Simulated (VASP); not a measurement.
# SiC (Moissanite 3C) with r2SCAN: from relaxation to properties, part 2 of 2

Aim: relax SiC (Moissanite 3C) with r2SCAN, compute its properties on that cell and hold them against experiment. The start is a cell from a database of measured crystal structures.

VASP 6.6.1, plane waves and PAW; the level of theory is named at each step.

So far, gap on the k-mesh (eV): step 2 (full relaxation (r2SCAN)) 1.88; step 5 (density of states (r2SCAN)) 1.80; step 7 (volume scan with r2SCAN) 1.84; step 8 (volume scan with r2SCAN (run 2)) 1.86.

### Step 10. Volume scan with r2SCAN (run 4)

Input file INCAR:

```
SYSTEM = SiC
PREC = Accurate
ENCUT = 520
EDIFF = 1E-06
NELM = 100
ISMEAR = 0
SIGMA = 0.05
LREAL = .FALSE.
ALGO = Normal
METAGGA = R2SCAN
LASPH = .TRUE.
NBANDS = 10
LORBIT = 11
LWAVE = .FALSE.
LCHARG = .FALSE.
KPAR = 2
ISIF = 2
```

Input file POSCAR:

```
SiC
1.0
    0.0000000000      2.1775716673      2.1775716673
    2.1775716673      0.0000000000      2.1775716673
    2.1775716673      2.1775716673      0.0000000000
Si C
1 1
Direct
    0.0000000000      0.0000000000      0.0000000000
    0.2500000000      0.2500000000      0.2500000000
```

Input file KPOINTS:

```
Automatic mesh
0
Gamma
9 9 9
0 0 0
```

Potentials, in the order of the species: Si and C (PBE family, release 64).

Launch:

```console
$ mpirun -np 2 vasp_std
```

Run time: 5 s. Hardware: 2 MPI ranks of Intel Xeon 6975P-C (Granite Rapids), shared host; peak memory 0.25 GiB; 9 s of CPU time.

The pressure falls from 4.77 to 0.00 GPa.

The run ends at a pressure of 0.00 GPa.

### Step 11. Volume scan with r2SCAN (run 5)

INCAR is that of step 10.

Input file POSCAR:

```
SiC
1.0
    0.0000000000      2.1919930920      2.1919930920
    2.1919930920      0.0000000000      2.1919930920
    2.1919930920      2.1919930920      0.0000000000
Si C
1 1
Direct
    0.0000000000      0.0000000000      0.0000000000
    0.2500000000      0.2500000000      0.2500000000
```

KPOINTS is that of step 10.

Launch:

```console
$ mpirun -np 2 vasp_std
```

Run time: 5.4 s. Hardware: 2 MPI ranks; peak memory 0.25 GiB; 9.8 s of CPU time.

The pressure falls from 0.00 to -4.32 GPa.

The run ends at a pressure of -4.32 GPa.

### Step 12. Volume scan with r2SCAN (run 6)

INCAR is that of step 11.

Input file POSCAR:

```
SiC
1.0
    0.0000000000      2.2062272122      2.2062272122
    2.2062272122      0.0000000000      2.2062272122
    2.2062272122      2.2062272122      0.0000000000
Si C
1 1
Direct
    0.0000000000      0.0000000000      0.0000000000
    0.2500000000      0.2500000000      0.2500000000
```

KPOINTS is that of step 11.

Launch:

```console
$ mpirun -np 2 vasp_std
```

Elapsed: 5.4 s, on 2 MPI ranks; peak memory 0.25 GiB.

The pressure falls from -4.32 to -8.25 GPa.

The run ends at a pressure of -8.25 GPa.

### Step 13. Volume scan with r2SCAN (run 7)

A prediction first. A parabola through the 6 pressures of evenly scaled cells so far, P = 0.00 -227.7 t +453 t² GPa with t = ln(V/V₁) and V₁ the volume at scale 1, gives -11.74 GPa at t = +0.0583.

INCAR is that of step 12.

Input file POSCAR:

```
SiC
1.0
    0.0000000000      2.2202799937      2.2202799937
    2.2202799937      0.0000000000      2.2202799937
    2.2202799937      2.2202799937      0.0000000000
Si C
1 1
Direct
    0.0000000000      0.0000000000      0.0000000000
    0.2500000000      0.2500000000      0.2500000000
```

KPOINTS is that of step 12.

Launch:

```console
$ mpirun -np 2 vasp_std
```

The job ended after 5.4 s (2 MPI ranks; peak memory 0.25 GiB).

The pressure falls from -8.25 to -11.81 GPa. The parabola predicted -11.74 GPa, +0.07 GPa off.

### Step 14. Comparing the runs

Times are for 2 MPI ranks of Intel Xeon 6975P-C (Granite Rapids), shared host. The runs compared:

| no. | volume scale | energy above the lowest point (meV/atom) | pressure (GPa) | gap on the k-mesh (eV) | time | memory (GiB) |
| --- | --- | --- | --- | --- | --- | --- |
| 1 | 0.94 | 29.34 | 15.83 | 1.845 | 5 s | 0.25 |
| 2 | 0.96 | 12.66 | 10.03 | 1.856 | 5 s | 0.26 |
| 3 | 0.98 | 3.1 | 4.773 | 1.867 | 5 s | 0.25 |
| 4 | 1 | 0 | 0.003686 | 1.876 | 5 s | 0.25 |
| 5 | 1.02 | 2.76 | -4.324 | 1.885 | 5.4 s | 0.25 |
| 6 | 1.04 | 10.83 | -8.249 | 1.893 | 5.4 s | 0.25 |
| 7 | 1.06 | 23.72 | -11.81 | 1.901 | 5.4 s | 0.25 |

### Step 15. Fit for r2SCAN

This step: Birch-Murnaghan fit, r2SCAN; plane waves and PAW (VASP 6.6.1).

Derived from the runs above.

Numbers from this step:

* pressure derivative of the bulk modulus: 3.864
* r.m.s. error of the fit: 2.08e-6 eV/atom
* minimum inside the sampled range: yes
* bulk modulus: 226.8 GPa
* equilibrium volume of the fit: 10.33 Å³/atom

The energy above the fitted minimum by volume:

| volume (Å³/atom) | energy above the fitted minimum (eV/atom) |
| --- | --- |
| 9.706 | 0.0293 |
| 9.913 | 0.0127 |
| 10.119 | 0.00310 |
| 10.326 | -2.7e-7 |
| 10.532 | 0.00276 |
| 10.739 | 0.0108 |
| 10.945 | 0.0237 |

The fitted volume lies +0.03 % from the relaxed one.

### Step 16. Optical spectrum (r2SCAN)

This step: r2SCAN; plane waves and PAW (Si, C) (VASP 6.6.1).

LOPTICS sums transitions from filled to empty bands. The mesh is finer than in the run before. NBANDS is raised for it.

INCAR, as its differences from that of step 13:

```diff
@@ -11,3 +11,3 @@
 LASPH = .TRUE.
-NBANDS = 10
+NBANDS = 20
 LORBIT = 11
@@ -16,2 +16,4 @@
 KPAR = 2
-ISIF = 2
+LOPTICS = .TRUE.
+NEDOS = 1500
+CSHIFT = 0.1
```

Input file POSCAR:

```
SiC
1.0
    0.0000000000      2.1775716673      2.1775716673
    2.1775716673      0.0000000000      2.1775716673
    2.1775716673      2.1775716673      0.0000000000
Si C
1 1
Direct
    0.0000000000      0.0000000000      0.0000000000
    0.2500000000      0.2500000000      0.2500000000
```

Input file KPOINTS:

```
Automatic mesh
0
Gamma
13 13 13
0 0 0
```

Launch:

```console
$ mpirun -np 2 vasp_std
```

Elapsed: 17 s, on 2 MPI ranks; peak memory 0.32 GiB.

These are independent-particle spectra without excitons or local fields, and fine structure depends on the mesh and on CSHIFT.

Numbers from this step:

| Item | Value |
| --- | --- |
| bands | 20 |
| irreducible k-points | 84 |
| free energy (TOTEN) | -19.33 eV |
| Fermi energy | 8.208 eV |
| pressure | -0.002407 GPa |
| conduction bottom at k | 0.4615, 0.4615, 0 |
| least direct gap at k | 0.4615, 0.4615, 0 |
| gap on the k-mesh | 1.797 eV |
| least direct gap on the k-mesh | 5.101 eV |

The imaginary dielectric function, xx has structure finer than the step of the table below, so its rows give means over 0.5 eV, whole bins alone (the curve runs from 0 to 25.0 eV). Peaks (eV: height): 7.38: 24.1, 8.97: 18.7.

Table of imaginary dielectric function, xx by photon energy; means over each step:

| photon energy (eV) | imaginary dielectric function, xx |
| --- | --- |
| 0.5 | 0.00881 |
| 1.0 | 0.0182 |
| 1.5 | 0.0285 |
| 2.0 | 0.0410 |
| 2.5 | 0.0565 |
| 3.0 | 0.0775 |
| 3.5 | 0.108 |
| 4.0 | 0.159 |
| 4.5 | 0.272 |
| 5.0 | 1.02 |
| 5.5 | 2.68 |
| 6.0 | 5.74 |
| 6.5 | 8.65 |
| 7.0 | 13.9 |
| 7.5 | 21.6 |
| 8.0 | 10.4 |
| 8.5 | 10.4 |
| 9.0 | 15.6 |
| 9.5 | 8.98 |
| 10.0 | 7.88 |
| 10.5 | 5.32 |
| 11.0 | 5.47 |
| 11.5 | 4.82 |
| 12.0 | 3.30 |
| 12.5 | 2.14 |
| 13.0 | 2.29 |
| 13.5 | 2.22 |
| 14.0 | 2.05 |
| 14.5 | 1.61 |
| 15.0 | 1.33 |
| 15.5 | 1.31 |
| 16.0 | 1.01 |
| 16.5 | 0.956 |
| 17.0 | 0.839 |
| 17.5 | 0.708 |
| 18.0 | 0.459 |
| 18.5 | 0.536 |
| 19.0 | 0.492 |
| 19.5 | 0.388 |
| 20.0 | 0.342 |
| 20.5 | 0.324 |
| 21.0 | 0.234 |
| 21.5 | 0.258 |
| 22.0 | 0.222 |
| 22.5 | 0.195 |
| 23.0 | 0.189 |
| 23.5 | 0.216 |
| 24.0 | 0.234 |
| 24.5 | 0.232 |

Real dielectric function, xx against photon energy:

| photon energy (eV) | real dielectric function, xx |
| --- | --- |
| 0.0 | 6.51 |
| 0.5 | 6.53 |
| 1.0 | 6.60 |
| 1.5 | 6.72 |
| 2.0 | 6.89 |
| 2.5 | 7.13 |
| 3.0 | 7.46 |
| 3.5 | 7.91 |
| 4.0 | 8.56 |
| 4.5 | 9.56 |
| 5.0 | 11.4 |
| 5.5 | 11.8 |
| 6.0 | 13.7 |
| 6.5 | 14.8 |
| 7.0 | 14.3 |
| 7.5 | 2.88 |
| 8.0 | -2.27 |
| 8.5 | 4.40 |
| 9.0 | -1.10 |
| 9.5 | -5.24 |
| 10.0 | -4.62 |
| 10.5 | -4.02 |
| 11.0 | -2.06 |
| 11.5 | -4.39 |
| 12.0 | -4.29 |
| 12.5 | -3.10 |
| 13.0 | -2.38 |
| 13.5 | -1.97 |
| 14.0 | -2.06 |
| 14.5 | -2.14 |
| 15.0 | -1.75 |
| 15.5 | -1.52 |
| 16.0 | -1.70 |
| 16.5 | -1.32 |
| 17.0 | -1.23 |
| 17.5 | -1.17 |
| 18.0 | -0.866 |
| 18.5 | -0.712 |
| 19.0 | -0.585 |
| 19.5 | -0.526 |
| 20.0 | -0.473 |
| 20.5 | -0.417 |
| 21.0 | -0.273 |
| 21.5 | -0.193 |
| 22.0 | -0.135 |
| 22.5 | -0.0408 |
| 23.0 | 0.0235 |
| 23.5 | 0.121 |
| 24.0 | 0.0821 |
| 24.5 | 0.173 |

The mean of ε2 over directions passes 5 % of its top at 5.07 eV, against a least direct gap of 5.10 eV on this mesh; what lies under the gap is the tail of the broadening by CSHIFT. The indirect gap (1.72 eV in the band run) doesn't show, since phonons are left out.

### Step 17. A semilocal run for the hybrid's start

A hybrid converges badly from random orbitals, so a cheap semilocal run writes a WAVECAR on the same mesh first.

Input file INCAR:

```
SYSTEM = SiC
PREC = Accurate
ENCUT = 520
EDIFF = 1E-05
NELM = 100
ISMEAR = 0
SIGMA = 0.05
LREAL = .FALSE.
ALGO = Normal
METAGGA = R2SCAN
LASPH = .TRUE.
NBANDS = 10
LORBIT = 11
LWAVE = .TRUE.
LCHARG = .FALSE.
KPAR = 2
```

POSCAR is that of step 16.

Input file KPOINTS:

```
Automatic mesh
0
Gamma
5 5 5
0 0 0
```

Launch:

```console
$ mpirun -np 2 vasp_std
```

Wall time 3 s (2 MPI ranks); peak memory 0.25 GiB; 4.8 s of CPU time.

A gap read on the k-mesh alone can miss the band edges.

This step gave:

* SCF cycles: 11
* bands: 10
* irreducible k-points: 10
* free energy (TOTEN): -19.29 eV
* Fermi energy: 8.308 eV
* pressure: 0.09031 GPa
* conduction bottom at k: 0.4, 0.4, 0
* least direct gap at k: 0.4, 0.4, 0
* gap on the k-mesh: 2.202 eV
* least direct gap on the k-mesh: 5.322 eV

### Step 18. Bands along the symmetry lines (HSE06)

This step: HSE06; plane waves and PAW (Si, C) (VASP 6.6.1).

HSE06 mixes in a quarter of exact exchange at short range, at far higher cost; in semiconductors this cures much of the gap error, while metals seldom gain.

Input file INCAR:

```
SYSTEM = SiC
PREC = Accurate
ENCUT = 520
EDIFF = 1E-06
NELM = 100
ISMEAR = 0
SIGMA = 0.05
LREAL = .FALSE.
ALGO = Normal
LHFCALC = .TRUE.
AEXX = 0.25
GGA = PE
HFSCREEN = 0.2
LASPH = .TRUE.
NBANDS = 10
PRECFOCK = Fast
LORBIT = 11
LWAVE = .FALSE.
LCHARG = .FALSE.
KPAR = 2
```

POSCAR is that of step 17.

KPOINTS is that of step 17.

Input file KPOINTS_OPT:

```
Line mode
6
Line-mode
Reciprocal
  0.00000000   0.00000000   0.00000000 GAMMA
  0.50000000   0.00000000   0.50000000 X

  0.50000000   0.00000000   0.50000000 X
  0.50000000   0.25000000   0.75000000 W

  0.50000000   0.25000000   0.75000000 W
  0.37500000   0.37500000   0.75000000 K

  0.37500000   0.37500000   0.75000000 K
  0.00000000   0.00000000   0.00000000 GAMMA

  0.00000000   0.00000000   0.00000000 GAMMA
  0.50000000   0.50000000   0.50000000 L

  0.50000000   0.50000000   0.50000000 L
  0.62500000   0.25000000   0.62500000 U

  0.62500000   0.25000000   0.62500000 U
  0.50000000   0.25000000   0.75000000 W

  0.50000000   0.25000000   0.75000000 W
  0.50000000   0.50000000   0.50000000 L

  0.50000000   0.50000000   0.50000000 L
  0.37500000   0.37500000   0.75000000 K

  0.62500000   0.25000000   0.62500000 U
  0.50000000   0.00000000   0.50000000 X
```

The WAVECAR or CHGCAR of an earlier step is read.

Launch:

```console
$ mpirun -np 2 vasp_std
```

Run time: 43 s. Hardware: 2 MPI ranks; peak memory 0.46 GiB.

The k-mesh is coarse for exact exchange; levels may shift by about 0.1 eV on a finer one.

Numbers from this step:

```
SCF cycles                        : 7
free energy (TOTEN)               : -17.43 eV
Fermi energy                      : 7.743 eV
least gap on mesh and path        : 2.251 eV
least direct gap on mesh and path : 5.759 eV
conduction bottom at k            : 0.5, 0, 0.5
least direct gap at k             : 0.5, 0, 0.5
```

Electronic bands along the path, in eV, zero at the valence-band top; v1 is the highest filled band, c1 the lowest empty one:

| point | v3 | v2 | v1 | c1 | c2 | c3 | c4 |
| --- | --- | --- | --- | --- | --- | --- | --- |
| Γ | 0.00 | 0.00 | 0.00 | 7.59 | 8.62 | 8.62 | 8.62 |
| 0.40 of the way | -2.61 | -1.58 | -1.58 | 6.11 | 8.40 | 11.16 | 11.16 |
| X | -8.55 | -3.51 | -3.51 | 2.25 | 5.40 | 15.98 | 15.98 |
| 0.40 of the way | -8.33 | -4.16 | -4.14 | 3.48 | 6.60 | 14.39 | 15.75 |
| W | -7.69 | -5.46 | -5.07 | 6.36 | 10.95 | 11.07 | 11.08 |
| 0.40 of the way | -7.80 | -5.77 | -4.20 | 5.63 | 9.62 | 11.74 | 12.85 |
| K | -7.97 | -6.04 | -2.85 | 4.12 | 9.11 | 13.56 | 14.25 |
| 0.40 of the way | -5.94 | -4.13 | -0.98 | 7.30 | 9.79 | 10.12 | 11.02 |
| Γ | 0.00 | 0.00 | 0.00 | 7.59 | 8.62 | 8.62 | 8.62 |
| 0.60 of the way | -5.98 | -0.83 | -0.83 | 7.06 | 9.11 | 9.11 | 11.34 |
| L | -9.37 | -1.16 | -1.16 | 6.68 | 8.50 | 8.50 | 11.59 |
| 0.40 of the way | -8.98 | -2.94 | -1.67 | 6.38 | 8.84 | 9.76 | 12.81 |
| U | -7.97 | -6.04 | -2.85 | 4.12 | 9.11 | 13.56 | 14.25 |
| 0.60 of the way | -7.80 | -5.77 | -4.20 | 5.63 | 9.62 | 11.74 | 12.85 |
| W | -7.69 | -5.46 | -5.07 | 6.36 | 10.95 | 11.07 | 11.08 |
| 0.60 of the way | -8.85 | -3.28 | -1.99 | 6.63 | 8.26 | 10.68 | 12.82 |
| L | -9.37 | -1.16 | -1.16 | 6.68 | 8.50 | 8.50 | 11.59 |
| 0.60 of the way | -8.53 | -4.43 | -2.12 | 5.45 | 10.05 | 11.07 | 12.71 |
| K | -7.97 | -6.04 | -2.85 | 4.12 | 9.11 | 13.56 | 14.25 |
| jump to U | -7.97 | -6.04 | -2.85 | 4.12 | 9.11 | 13.56 | 14.25 |
| 0.60 of the way | -8.44 | -4.27 | -3.40 | 2.81 | 6.07 | 15.48 | 15.64 |
| X | -8.55 | -3.51 | -3.51 | 2.25 | 5.40 | 15.98 | 15.98 |

Of the projections kept (Si, C), the largest for each band there; the rest of the weight can lie on other orbitals:

| point | v3 | v2 | v1 | c1 | c2 | c3 | c4 |
| --- | --- | --- | --- | --- | --- | --- | --- |
| Γ | C 0.88 | C 0.88 | C 0.88 | C 0.79 | Si 0.98 | Si 0.98 | Si 0.98 |
| X | Si 0.65 | C 0.58 | C 0.58 | Si 0.52 | Si 0.90 | C 0.60 | C 0.60 |
| W | Si 0.69 | C 0.61 | Si 0.53 | C 0.98 | Si 0.69 | Si 0.72 | C 0.52 |
| K | Si 0.66 | C 0.52 | C 0.61 | Si 0.56 | C 0.51 | C 0.51 | C 0.62 |
| Γ | C 0.88 | C 0.88 | C 0.88 | C 0.79 | Si 0.98 | Si 0.98 | Si 0.98 |
| L | Si 0.61 | C 0.72 | C 0.72 | Si 0.59 | Si 0.91 | Si 0.91 | C 0.94 |

The gap moves by +0.53 eV against r2SCAN, which ran on another mesh.

### Step 19. Band structure (TB-mBJ)

This step: TB-mBJ; plane waves and PAW (Si, C) (VASP 6.6.1).

Levels along the symmetry lines show where the bands peak and cross; KPOINTS_OPT computes them in the converged potential. TB-mBJ is a local potential fitted to gaps: it costs far less than a hybrid but gives no energy.

Input file INCAR:

```
SYSTEM = SiC
PREC = Accurate
ENCUT = 520
EDIFF = 1E-06
NELM = 150
ISMEAR = 0
SIGMA = 0.05
LREAL = .FALSE.
ALGO = Normal
METAGGA = MBJ
LASPH = .TRUE.
NBANDS = 16
LORBIT = 11
LWAVE = .FALSE.
LCHARG = .FALSE.
KPAR = 2
```

POSCAR is that of step 18.

Input file KPOINTS:

```
Automatic mesh
0
Gamma
9 9 9
0 0 0
```

KPOINTS_OPT, as its differences from that of step 18:

```diff
@@ -1,3 +1,3 @@
 Line mode
-6
+16
 Line-mode
```

Launch:

```console
$ mpirun -np 2 vasp_std
```

Elapsed: 13 s, on 2 MPI ranks; peak memory 0.27 GiB.

This functional is a potential without an energy, so its energies, forces and stress mean nothing and are not read.

This step gave:

| Property | Result |
| --- | --- |
| SCF cycles | 42 |
| bands | 16 |
| irreducible k-points | 35 |
| Fermi energy | 8.273 eV |
| least gap on mesh and path | 2.343 eV |
| least direct gap on mesh and path | 5.529 eV |

Electronic bands along the path, in eV, zero at the valence-band top; v1 is the highest filled band, c1 the lowest empty one:

| point | v3 | v2 | v1 | c1 | c2 | c3 | c4 |
| --- | --- | --- | --- | --- | --- | --- | --- |
| Γ | 0.00 | 0.00 | 0.00 | 7.03 | 8.02 | 8.02 | 8.02 |
| 0.47 of the way | -3.05 | -1.76 | -1.76 | 5.22 | 7.48 | 11.18 | 11.18 |
| X | -7.65 | -3.19 | -3.19 | 2.34 | 5.13 | 15.66 | 15.66 |
| 0.47 of the way | -7.39 | -3.90 | -3.84 | 3.78 | 6.58 | 13.49 | 14.57 |
| W | -6.92 | -4.84 | -4.47 | 6.11 | 10.33 | 10.51 | 10.52 |
| 0.47 of the way | -7.03 | -5.15 | -3.56 | 5.22 | 8.93 | 11.47 | 12.41 |
| K | -7.15 | -5.33 | -2.60 | 4.05 | 8.58 | 13.09 | 13.62 |
| 0.47 of the way | -4.78 | -3.12 | -0.69 | 7.50 | 8.81 | 9.34 | 10.00 |
| Γ | 0.00 | 0.00 | 0.00 | 7.03 | 8.02 | 8.02 | 8.02 |
| 0.47 of the way | -3.85 | -0.57 | -0.57 | 6.82 | 8.76 | 8.76 | 10.12 |
| L | -8.32 | -1.10 | -1.10 | 6.21 | 8.12 | 8.12 | 11.29 |
| 0.47 of the way | -7.87 | -3.10 | -1.67 | 5.86 | 8.68 | 9.71 | 12.20 |
| U | -7.15 | -5.33 | -2.60 | 4.05 | 8.58 | 13.09 | 13.62 |
| 0.53 of the way | -7.03 | -5.15 | -3.56 | 5.22 | 8.93 | 11.47 | 12.41 |
| W | -6.92 | -4.84 | -4.47 | 6.11 | 10.33 | 10.51 | 10.52 |
| 0.53 of the way | -7.72 | -3.43 | -2.08 | 6.27 | 7.96 | 10.81 | 12.07 |
| L | -8.32 | -1.10 | -1.10 | 6.21 | 8.12 | 8.12 | 11.29 |
| 0.47 of the way | -7.87 | -3.10 | -1.67 | 5.86 | 8.68 | 9.71 | 12.20 |
| K | -7.15 | -5.33 | -2.60 | 4.05 | 8.58 | 13.09 | 13.62 |
| jump to U | -7.15 | -5.33 | -2.60 | 4.05 | 8.58 | 13.09 | 13.62 |
| 0.53 of the way | -7.52 | -4.01 | -3.05 | 2.97 | 5.96 | 14.91 | 15.19 |
| X | -7.65 | -3.19 | -3.19 | 2.34 | 5.13 | 15.66 | 15.66 |

Of the projections kept (Si, C), the largest for each band there; the rest of the weight can lie on other orbitals:

| point | v3 | v2 | v1 | c1 | c2 | c3 | c4 |
| --- | --- | --- | --- | --- | --- | --- | --- |
| Γ | C 0.88 | C 0.88 | C 0.88 | C 0.79 | Si 0.97 | Si 0.97 | Si 0.97 |
| X | Si 0.62 | C 0.60 | C 0.60 | Si 0.53 | Si 0.88 | C 0.60 | C 0.60 |
| W | Si 0.65 | C 0.62 | Si 0.50 | C 0.96 | C 0.54 | Si 0.68 | Si 0.73 |
| K | Si 0.63 | C 0.54 | C 0.62 | Si 0.55 | C 0.54 | C 0.51 | C 0.72 |
| Γ | C 0.88 | C 0.88 | C 0.88 | C 0.79 | Si 0.97 | Si 0.97 | Si 0.97 |
| L | Si 0.58 | C 0.73 | C 0.73 | Si 0.57 | Si 0.89 | Si 0.89 | C 0.93 |

The gap moves by +0.62 eV against r2SCAN.

### Step 20. Results

* relaxed volume: 10.33 Å³/atom
* relaxed conventional cell a, b, c: 4.355, 4.355, 4.355 Å
* space group after relaxing, within 0.02 Å: F-43m (No. 216)
* band gap: 1.72 eV, indirect (least direct gap of that run 5.06 eV)
* gap among the points of the DOS mesh alone, an upper bound: 1.80 eV
* highest zone-centre mode: 798 cm⁻¹
* bulk modulus from the fit: 227 GPa
* volume from the fit: 10.3 Å³/atom
* strongest peak of ε2, mean over directions: 7.38 eV
* ε1 at zero frequency, no local fields, mean: 6.51
* band gap (HSE06): 2.25 eV, indirect (least direct gap of that run 5.76 eV)
* band gap (TB-mBJ): 2.34 eV, indirect (least direct gap of that run 5.53 eV)

What this shows: With r2SCAN, SiC (Moissanite 3C) relaxes to 10.33 Å³/atom in space group F-43m (held by the symmetry of the run), has an indirect gap of 1.72 eV (2.25 eV with HSE06) and has a bulk modulus of 227 GPa. Against the listed cell the volume lies -0.2 %. Bands along the symmetry lines (r2SCAN): The path shows an indirect gap of 1.72 eV (valence top at Γ, conduction bottom at X). The least direct gap is 5.06 eV. Zone-centre phonons (r2SCAN): The highest mode in this list at Γ, 798.2 cm⁻¹, is mostly motion of C (70 % of the kinetic energy). Bands along the symmetry lines (HSE06): The path shows an indirect gap of 2.25 eV (valence top at Γ, conduction bottom at X). The least direct gap is 5.76 eV. Band structure (TB-mBJ): On this path the gap is indirect, 2.34 eV, with the valence top at Γ and the conduction bottom at X. The least direct gap is 5.53 eV. The other levels ran on the cell relaxed with r2SCAN, and without spin-orbit coupling unless named. Semilocal functionals usually underestimate gaps. Modes at Γ alone can't show that the crystal is stable at other wave vectors, and the LO-TO splitting is not included. No search among competing phases was made, and a listed structure need not be the one stable at ambient conditions. All values are for a static lattice at zero temperature.

Comparison with the measured values:

```
                         quantity  measured           r2SCAN            HSE06           TB-mBJ  Birch-Murnaghan fit, r2SCAN
           lattice constant a (Å)     4.357   4.355 (-0.0 %)                -                -                            -
        band gap (least gap) (eV)       2.4  1.72 (-0.68 eV)  2.25 (-0.15 eV)  2.34 (-0.06 eV)                            -
               bulk modulus (GPa)       225                -                -                -                 227 (+0.8 %)
            Raman mode, TO (cm⁻¹)       796     798 (+0.3 %)                -                -                            -
infrared mode, TO at Gamma (cm⁻¹)     797.5     798 (+0.1 %)                -                -                            -
```

Cost of the run behind each band gap, in core time: r2SCAN 33 s, HSE06 86 s, TB-mBJ 26 s.

Measured values from arxiv:1210.3244 (2012), pmc:7200658 (2020), pmc:9505936 (2022) and arxiv:0803.1210 (2008).

Verdict: The lattice constant a matches within 0.05 %: good agreement. For the band gap, of the levels listed nearest comes TB-mBJ (-0.06 eV, good agreement) and farthest r2SCAN (-0.68 eV, a clear miss). Zero-point and thermal motion shift the measured gap. The bulk modulus is off by +0.8 %: good agreement. The Raman mode is off by +0.3 %: good agreement. The infrared mode is off by +0.1 %: good agreement. The grades are ours: good and fair within 0.7 and 1.5 % for the lattice constant a, 5 and 12 % for the bulk modulus, 3 and 7 % for the Raman mode and 3 and 7 % for the infrared mode. For lattice constants, bulk modulus, Raman mode and infrared mode the calculation has a static lattice, without zero-point motion or thermal expansion (measured at up to 300 K).

[Lines on the potential files, build, host, timing and source positions are cut from VASP's logs without a mark.]

[Logs are printed without paths, hosts, clocks, repeated set-up lines and the standing remarks that a program may print on its own settings, such as how far it seeks lower states.]

[Hosts, paths, dates, database ids (printed as entryN), source tags and the programs' standing remarks are cut or masked in the printed files.]

[A measured line is paired with the nearest computed mode of its activity, which favours agreement.]
